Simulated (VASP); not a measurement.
# Os (P6_3/mmc) in VASP: relaxation of cell and atoms with PBEsol

Aim: the relaxation of cell and atoms of Os with PBEsol.

Everything below comes from runs of VASP 6.6.1. Logs are shortened: lines on timing, memory, paths and dates and some standing lists are left out, and cuts for length are marked.

### 1 The cell of the first run

It takes space group P6_3/mmc (No. 194, hexagonal). The conventional cell has a = 2.705 Å, b = 2.705 Å, c = 8.834 Å, α = 90.00°, β = 90.00°, γ = 120.00°. Within 3.6 Å of Os (site symmetry -3m) lie 12 Os at 2.70 Å. Os (site symmetry -6m2) has 12 Os at 2.70 Å within 3.6 Å.

### 2 Relaxation of cell and atoms, PBEsol

The input, INCAR:

```
PREC = Accurate
ENCUT = 600
EDIFF = 1E-6
ISMEAR = -1
SIGMA = 0.1
LREAL = False
LASPH = True
NELM = 60
ALGO = Normal
ISIF = 3
LWAVE = False
LCHARG = False
GGA = PS
IBRION = 2
NSW = 80
EDIFFG = -0.01
```

The input, KPOINTS:

```
Automatic mesh
0
Gamma
  13 13 4
```

The input, POSCAR:

```
Os
1.0
    2.7047363762      0.0000000000      0.0000000000
   -1.3523681881      2.3423704123      0.0000000000
    0.0000000000      0.0000000000      8.8336690046
Os
4
Direct
    0.0000000000      0.0000000000      0.0000000000
    0.0000000000      0.0000000000      0.5000000000
    0.3333333333      0.6666666667      0.2500000000
    0.6666666667      0.3333333333      0.7500000000
```

Potentials or basis: VASP PAW PBE potentials, release 64 (Os).

Run with:

```console
$ cat potpaw_PBE.64/Os/POTCAR > POTCAR
$ mpirun -np 1 vasp_std > vasp.out
```

OUTCAR:

```text
PREC = Accurate
   ENCUT = 600
   EDIFF = 1E-6
   ISMEAR = -1
   LREAL = False
   LASPH = True
   NELM = 60
   ISIF = 3
   GGA = PS
   IBRION = 2
   NSW = 80
   EDIFFG = -0.01

 ion  position               nearest neighbor table
   1  0.000  0.000  0.000-   3 2.70   4 2.70   3 2.70   4 2.70   4 2.70   3 2.70
   2  0.000  0.000  0.500-   3 2.70   4 2.70   3 2.70   4 2.70   4 2.70   3 2.70
   3  0.333  0.667  0.250-   1 2.70   2 2.70   1 2.70   2 2.70   1 2.70   2 2.70
   4  0.667  0.333  0.750-   1 2.70   2 2.70   1 2.70   2 2.70   1 2.70   2 2.70

  LATTYP: Found a hexagonal cell.
 ALAT       =     2.7047363762
 C/A-ratio  =     3.2660000000

  Lattice vectors:

 A1 = (   2.7047363762,   0.0000000000,   0.0000000000)
 A2 = (  -1.3523681881,   2.3423704123,   0.0000000000)
 A3 = (   0.0000000000,   0.0000000000,   8.8336690046)

Analysis of symmetry for initial positions (statically):
=====================================================================
 Subroutine PRICEL returns:
 Original cell was already a primitive cell.

 Routine SETGRP: Setting up the symmetry group for a
 hexagonal supercell.

 Subroutine GETGRP returns: Found 24 space group operations
 (whereof 12 operations were pure point group operations)
 out of a pool of 24 trial point group operations.

The static configuration has the point symmetry D_3d.
 The point group associated with its full space group is D_6h.

Analysis of symmetry for dynamics (positions and initial velocities):
=====================================================================
 Subroutine PRICEL returns:
 Original cell was already a primitive cell.

 Routine SETGRP: Setting up the symmetry group for a
 hexagonal supercell.

 Subroutine GETGRP returns: Found 24 space group operations
 (whereof 12 operations were pure point group operations)
 out of a pool of 24 trial point group operations.

The dynamic configuration has the point symmetry D_3d.
 The point group associated with its full space group is D_6h.

 Subroutine INISYM returns: Found 24 space group operations
 (whereof 12 operations are pure point group operations),
 and found     1 'primitive' translations

----------------------------------------------------------------------------------------

                                     Primitive cell

  volume of cell :      55.9657

  direct lattice vectors                    reciprocal lattice vectors
     2.704736376  0.000000000  0.000000000     0.369721799  0.213458980  0.000000000
    -1.352368188  2.342370412  0.000000000     0.000000000  0.426917961  0.000000000
     0.000000000  0.000000000  8.833669005     0.000000000  0.000000000  0.113203245

  length of vectors
     2.704736376  2.704736376  8.833669005     0.426917961  0.426917961  0.113203245

  position of ions in fractional coordinates (direct lattice)
     0.000000000  0.000000000  0.000000000
     0.000000000  0.000000000  0.500000000
     0.333333333  0.666666667  0.250000000
     0.666666667  0.333333333  0.750000000

  ion indices of the primitive-cell ions
   primitive index   ion index
                 1           1
                 2           2
                 3           3
                 4           4

----------------------------------------------------------------------------------------

 KPOINTS: Automatic mesh

Automatic generation of k-mesh.
 Grid dimensions read from file:
 generate k-points for:   13   13    4

 Generating k-lattice:

  Cartesian coordinates                     Fractional coordinates (reciprocal lattice)
     0.028440138  0.016419922  0.000000000     0.076923077  0.000000000  0.000000000
     0.000000000  0.032839843  0.000000000     0.000000000  0.076923077  0.000000000
     0.000000000  0.000000000  0.028300811     0.000000000  0.000000000  0.250000000

  Length of vectors
     0.032839843  0.032839843  0.028300811

  Shift w.r.t. Gamma in fractional coordinates (k-lattice)
     0.000000000  0.000000000  0.000000000

 Subroutine IBZKPT returns following result:
 ===========================================

 Found     63 irreducible k-points:

 Following reciprocal coordinates:
            Coordinates               Weight
  0.000000  0.000000  0.000000      1.000000
  0.076923 -0.000000  0.000000      6.000000
  0.153846  0.000000  0.000000      6.000000
  0.230769  0.000000  0.000000      6.000000
  0.307692  0.000000  0.000000      6.000000
  0.384615 -0.000000  0.000000      6.000000
[... 16 lines left out ...]
  0.076923 -0.000000  0.250000     12.000000
  0.153846  0.000000  0.250000     12.000000
 [... further k-points ...]
   k-points           NKPTS =     63   k-points in BZ     NKDIM =     63   number of bands    NBANDS=     20
   number of dos      NEDOS =    301   number of ions     NIONS =      4
   total plane-waves  NPLWV =  41472
   dimension x,y,z NGX =    24 NGY =   24 NGZ =   72
   dimension x,y,z NGXF=    48 NGYF=   48 NGZF=  144
   ions per type =               4
   NGX,Y,Z   is equivalent  to a cutoff of  14.75, 14.75, 13.55 a.u.
   NGXF,Y,Z  is equivalent  to a cutoff of  29.50, 29.50, 27.10 a.u.
 SYSTEM =  unknown system
   PREC   = accura    normal or accurate (medium, high low for compatibility)
   ISTART =      0    job   : 0-new  1-cont  2-samecut
   ICHARG =      2    charge: 1-file 2-atom 10-const
   ISPIN  =      1    spin polarized calculation?
   LNONCOLLINEAR =      F non collinear calculations
   LSORBIT =      F    spin-orbit coupling
   LASPH  =      T    aspherical Exc in radial PAW
   ENCUT  =  600.0 eV  44.10 Ry    6.64 a.u.   5.40  5.40 17.64*2*pi/ulx,y,z
   NELM   =     60;   NELMIN=  2; NELMDL= -5     # of ELM steps
   EDIFF  = 0.1E-05   stopping-criterion for ELM
   LREAL  =      F    real-space projection
   EDIFFG = -.1E-01   stopping-criterion for IOM
   NSW    =     80    number of steps for IOM
   IBRION =      2    ionic relax: 0-MD 1-quasi-New 2-CG
   NFREE  =      1    steps in history (QN), initial steepest desc. (CG)
   ISIF   =      3    stress and relaxation
   ISYM   =      2    0-nonsym 1-usesym 2-fastsym
   POTIM  = 0.5000    time-step for ionic-motion
   TEBEG  =    0.0;   TEEND  =   0.0 temperature during run
   PSTRESS=    0.0 pullay stress
   NELECT =      32.0000    total number of electrons
   NUPDOWN=      -1.0000    fix difference up-down
   EMIN   =  10.00;   EMAX   =-10.00  energy-range for DOS
   EFERMI =   0.00;   METHOD = LEGACY
   ISMEAR =    -1;   SIGMA  =   0.10  broadening in eV -4-tet -1-fermi 0-gaus
   EFERMI_NEDOS =   21; number of points for ismear=-14 and -15
   IALGO  =     38    algorithm
   IMIX   =      4    mixing-type and parameters
     AMIX     =   0.40;   BMIX     =  1.00
     AMIX_MAG =   1.60;   BMIX_MAG =  1.00
  volume/ion in A,a.u.               =      13.99        94.42
  Fermi-wavevector in a.u.,A,eV,Ry     =   1.358786  2.567733 25.120415  1.846298
  Thomas-Fermi vector in A             =   2.485589
   LORBIT       =      0    0 simple, 1 ext, 2 COOP (PROOUT), +10 PAW based schemes
   GGA     = PS    functional components
   LHFCALC =     F    Hartree Fock is set to
   AEXX    =    0.0000 exact exchange contribution
   IVDW    =     0    specifies the selected vdW correction
   LEPSILON=     F    determine dielectric tensor
   LRPA    =     F    only Hartree local field effects (RPA)
 conjugate gradient relaxation of ions
 non-spin polarized calculation
  energy-cutoff  :      600.00
  volume of cell :       55.97
 maximum number of plane-waves:      1908
 NGX is ok and might be reduce to    24
   NGX = 11   NGY = 11   NGZ = 35

--------------------------------------- Ionic step        1  -------------------------------------------

 number of electron      32.0000001 magnetization

 Free energy of the ion-electron system (eV)
  ---------------------------------------------------
  ext. energy  EPLUGINS =         0.00000000
  ---------------------------------------------------
  free energy    TOTEN  =       -48.56805875 eV

  energy without entropy =      -48.44275253  energy(sigma->0) =      -48.50540564

------------------------ aborting loop because EDIFF is reached ----------------------------------------

  FORCE on cell =-STRESS in cart. coord.  units (eV):
  Direction    XX          YY          ZZ          XY          YZ          ZX
  --------------------------------------------------------------------------------------
  -------------------------------------------------------------------------------------
  Total        0.9220992      0.9220992     -2.6212062     -0.0000000      0.0000000      0.0000000
  in kB       26.3977309     26.3977309    -75.0395355     -0.0000000      0.0000000      0.0000000
  external PRESSURE =      -7.4146913 kB  Pullay stress =       0.0000000 kB

 VOLUME and BASIS-vectors are now :
 -----------------------------------------------------------------------------
  energy-cutoff  :      600.00
  volume of cell :       55.97
      direct lattice vectors                 reciprocal lattice vectors
     2.704736376  0.000000000  0.000000000     0.369721799  0.213458980  0.000000000
    -1.352368188  2.342370412  0.000000000     0.000000000  0.426917961  0.000000000
     0.000000000  0.000000000  8.833669005     0.000000000  0.000000000  0.113203245
[... 153 lines left out ...]
 POSITION                                       TOTAL-FORCE (eV/Angst)
 -----------------------------------------------------------------------------------
     -1.36356      2.36176      0.00000         0.000000      0.000000      0.000000
     -1.36356      2.36176      4.36993         0.000000      0.000000      0.000000
     -0.00000      1.57450      2.18497         0.000000     -0.000000     -0.000000
      1.36356      0.78725      6.55490        -0.000000     -0.000000      0.000000
 -----------------------------------------------------------------------------------
    total drift:                               -0.000000      0.000000      0.000000

  FREE ENERGIE OF THE ION-ELECTRON SYSTEM (eV)
  ---------------------------------------------------
  free  energy   TOTEN  =       -48.5840300573 eV

  energy  without entropy=      -48.4580428103  energy(sigma->0) =      -48.52103643

--------------------------------------- Ionic step        6  -------------------------------------------

 number of electron      32.0000001 magnetization

 Free energy of the ion-electron system (eV)
  ---------------------------------------------------
  ext. energy  EPLUGINS =         0.00000000
  ---------------------------------------------------
  free energy    TOTEN  =       -48.58847871 eV

  energy without entropy =      -48.46369321  energy(sigma->0) =      -48.52608596

 E-fermi :   9.3151     XC(G=0): -14.1611

 val. band max:        9.2950572271   @ k =   0.0769  -0.0000   0.2500
 cond. band min:       9.3172637511   @ k =   0.1538   0.0000   0.2500
 fundamental gap:      0.0222065240
 Fermi energy:         9.3150663338

 k-point     1 :       0.0000    0.0000    0.0000
  band No.  band energies     occupation
      1      -1.6801      2.00000
      2       0.6933      2.00000
      3       0.7009      2.00000
      4       1.4819      2.00000
      5       5.6082      2.00000
      6       5.6408      2.00000
[... 12 lines left out ...]
     19       9.3385      0.88346
     20       9.3385      0.88346
[... 507 lines left out ...]
 k-point    24 :       0.1538    0.0000    0.2500
  band No.  band energies     occupation
      1      -0.5774      2.00000
      2       0.6642      2.00000
      3       2.1473      2.00000
      4       2.3322      2.00000
      5       4.8046      2.00000
      6       5.0313      2.00000
[... 12 lines left out ...]
     19       9.3173      0.98901
     20       9.5848      0.12631

 [... further k-points ...]

------------------------ aborting loop because EDIFF is reached ----------------------------------------

  FORCE on cell =-STRESS in cart. coord.  units (eV):
  Direction    XX          YY          ZZ          XY          YZ          ZX
  --------------------------------------------------------------------------------------
  -------------------------------------------------------------------------------------
  Total        0.0018888      0.0018888      0.0058877      0.0000000      0.0000000      0.0000000
  in kB        0.0541627      0.0541627      0.1688371      0.0000000      0.0000000      0.0000000
  external PRESSURE =       0.0923875 kB  Pullay stress =       0.0000000 kB

 VOLUME and BASIS-vectors are now :
 -----------------------------------------------------------------------------
  energy-cutoff  :      600.00
  volume of cell :       55.87
      direct lattice vectors                 reciprocal lattice vectors
     2.718627941 -0.000000000 -0.000000000     0.367832606  0.212368254 -0.000000000
    -1.359313970  2.354400860  0.000000000     0.000000000  0.424736508 -0.000000000
     0.000000000  0.000000000  8.728837867    -0.000000000 -0.000000000  0.114562788

 POSITION                                       TOTAL-FORCE (eV/Angst)
 -----------------------------------------------------------------------------------
      2.71863     -0.00000      0.00000         0.000000     -0.000000     -0.000000
      2.71863     -0.00000      4.36442         0.000000      0.000000     -0.000000
     -0.00000      1.56960      2.18221        -0.000000     -0.000000      0.000000
      1.35931      0.78480      6.54663         0.000000      0.000000     -0.000000
 -----------------------------------------------------------------------------------
    total drift:                               -0.000000      0.000000     -0.000000

  FREE ENERGIE OF THE ION-ELECTRON SYSTEM (eV)
  ---------------------------------------------------
  free  energy   TOTEN  =       -48.5884787088 eV

  energy  without entropy=      -48.4636932053  energy(sigma->0) =      -48.52608596

 reached required accuracy - stopping structural energy minimisation
```

Wall time 5.3 min (1 thread of AMD EPYC 7R13 (Zen 3), shared host); peak memory 0.2 GiB.

Results:

| Property | Result |
| --- | --- |
| Free energy | -48.5885 eV |
| Relaxed volume | 13.97 Å³/atom |
| Relaxed cell | a = 2.719 Å, b = 2.719 Å, c = 8.729 Å, α = 90.00°, β = 90.00°, γ = 120.00° |
| Space group after relaxing (to 0.05 Å) | P6_3/mmc (No. 194) |
| Energy gained by relaxing | 5.1 meV/atom |
| Ionic steps | 6 |
| Pressure after relaxing | 0.0 GPa |

The path:
| step | energy change (eV) | largest force (eV/Å) | pressure (GPa) | volume (Å³) |
| --- | --- | --- | --- | --- |
| 1 | 0.0000 | 0.0000 | -0.74 | 55.97 |
| 2 | 0.0343 | 0.0000 | 4.34 | 55.41 |
| 3 | -0.0201 | 0.0000 | 0.85 | 55.76 |
| 4 | -0.0201 | 0.0000 | 0.89 | 55.76 |
| 5 | -0.0160 | 0.0000 | -3.19 | 56.29 |
| 6 | -0.0204 | 0.0000 | 0.01 | 55.87 |

Final structure:
```
Os
1.0
     2.71863    0.00000    0.00000
    -1.35931    2.35440    0.00000
     0.00000    0.00000    8.72884
Os
4
Direct
  0.00000 0.00000 0.00000
  0.00000 0.00000 0.50000
  0.33333 0.66667 0.25000
  0.66667 0.33333 0.75000
```

Caveat: the bands computed are all filled at some k points, so no gap is given; the PAW data sets were made with another functional, which shifts forces and pressure a little; spin-orbit coupling is left out, which moves the levels of the heavy elements.

Follow-up:

The output of the VASP run above holds a warning:

```
Your highest band is occupied at some k-points! Unless you are
performing a calculation for an insulator or semiconductor, without
unoccupied bands, you have included TOO FEW BANDS!! Please increase
the parameter NBANDS in file INCAR to ensure that the highest band
is unoccupied at all k-points. It is always recommended to include
a few unoccupied bands to accelerate the convergence of
molecular-dynamics runs (even for insulators or semiconductors),
since the presence of unoccupied bands improves wavefunction
prediction and helps to suppress 'band-crossings'.
```

With 20 bands the highest one wasn't always empty. A run without an empty band can't tell whether further states should be occupied, and if they should, its results are off.

So the calculation was run again with this line in the INCAR, and nothing else changed:

```
NBANDS = 28
```

The warning no longer appears.

|  | first run | second run |
| --- | --- | --- |
| energy per atom, σ → 0 (eV) | -12.1315 | -12.1315 |
| relaxed volume per atom (Å³) | 13.97 | 13.97 |
| relaxed length of the first cell vector (Å) | 2.719 | 2.719 |
| relaxed length of the third cell vector (Å) | 8.729 | 8.729 |

Here the values hardly move, which could only be known by checking.

Both runs used VASP 6.6.1, the later one in a build with local bug fixes. The second took 267 s on one core of an Intel Xeon 6975P-C, on a shared host.
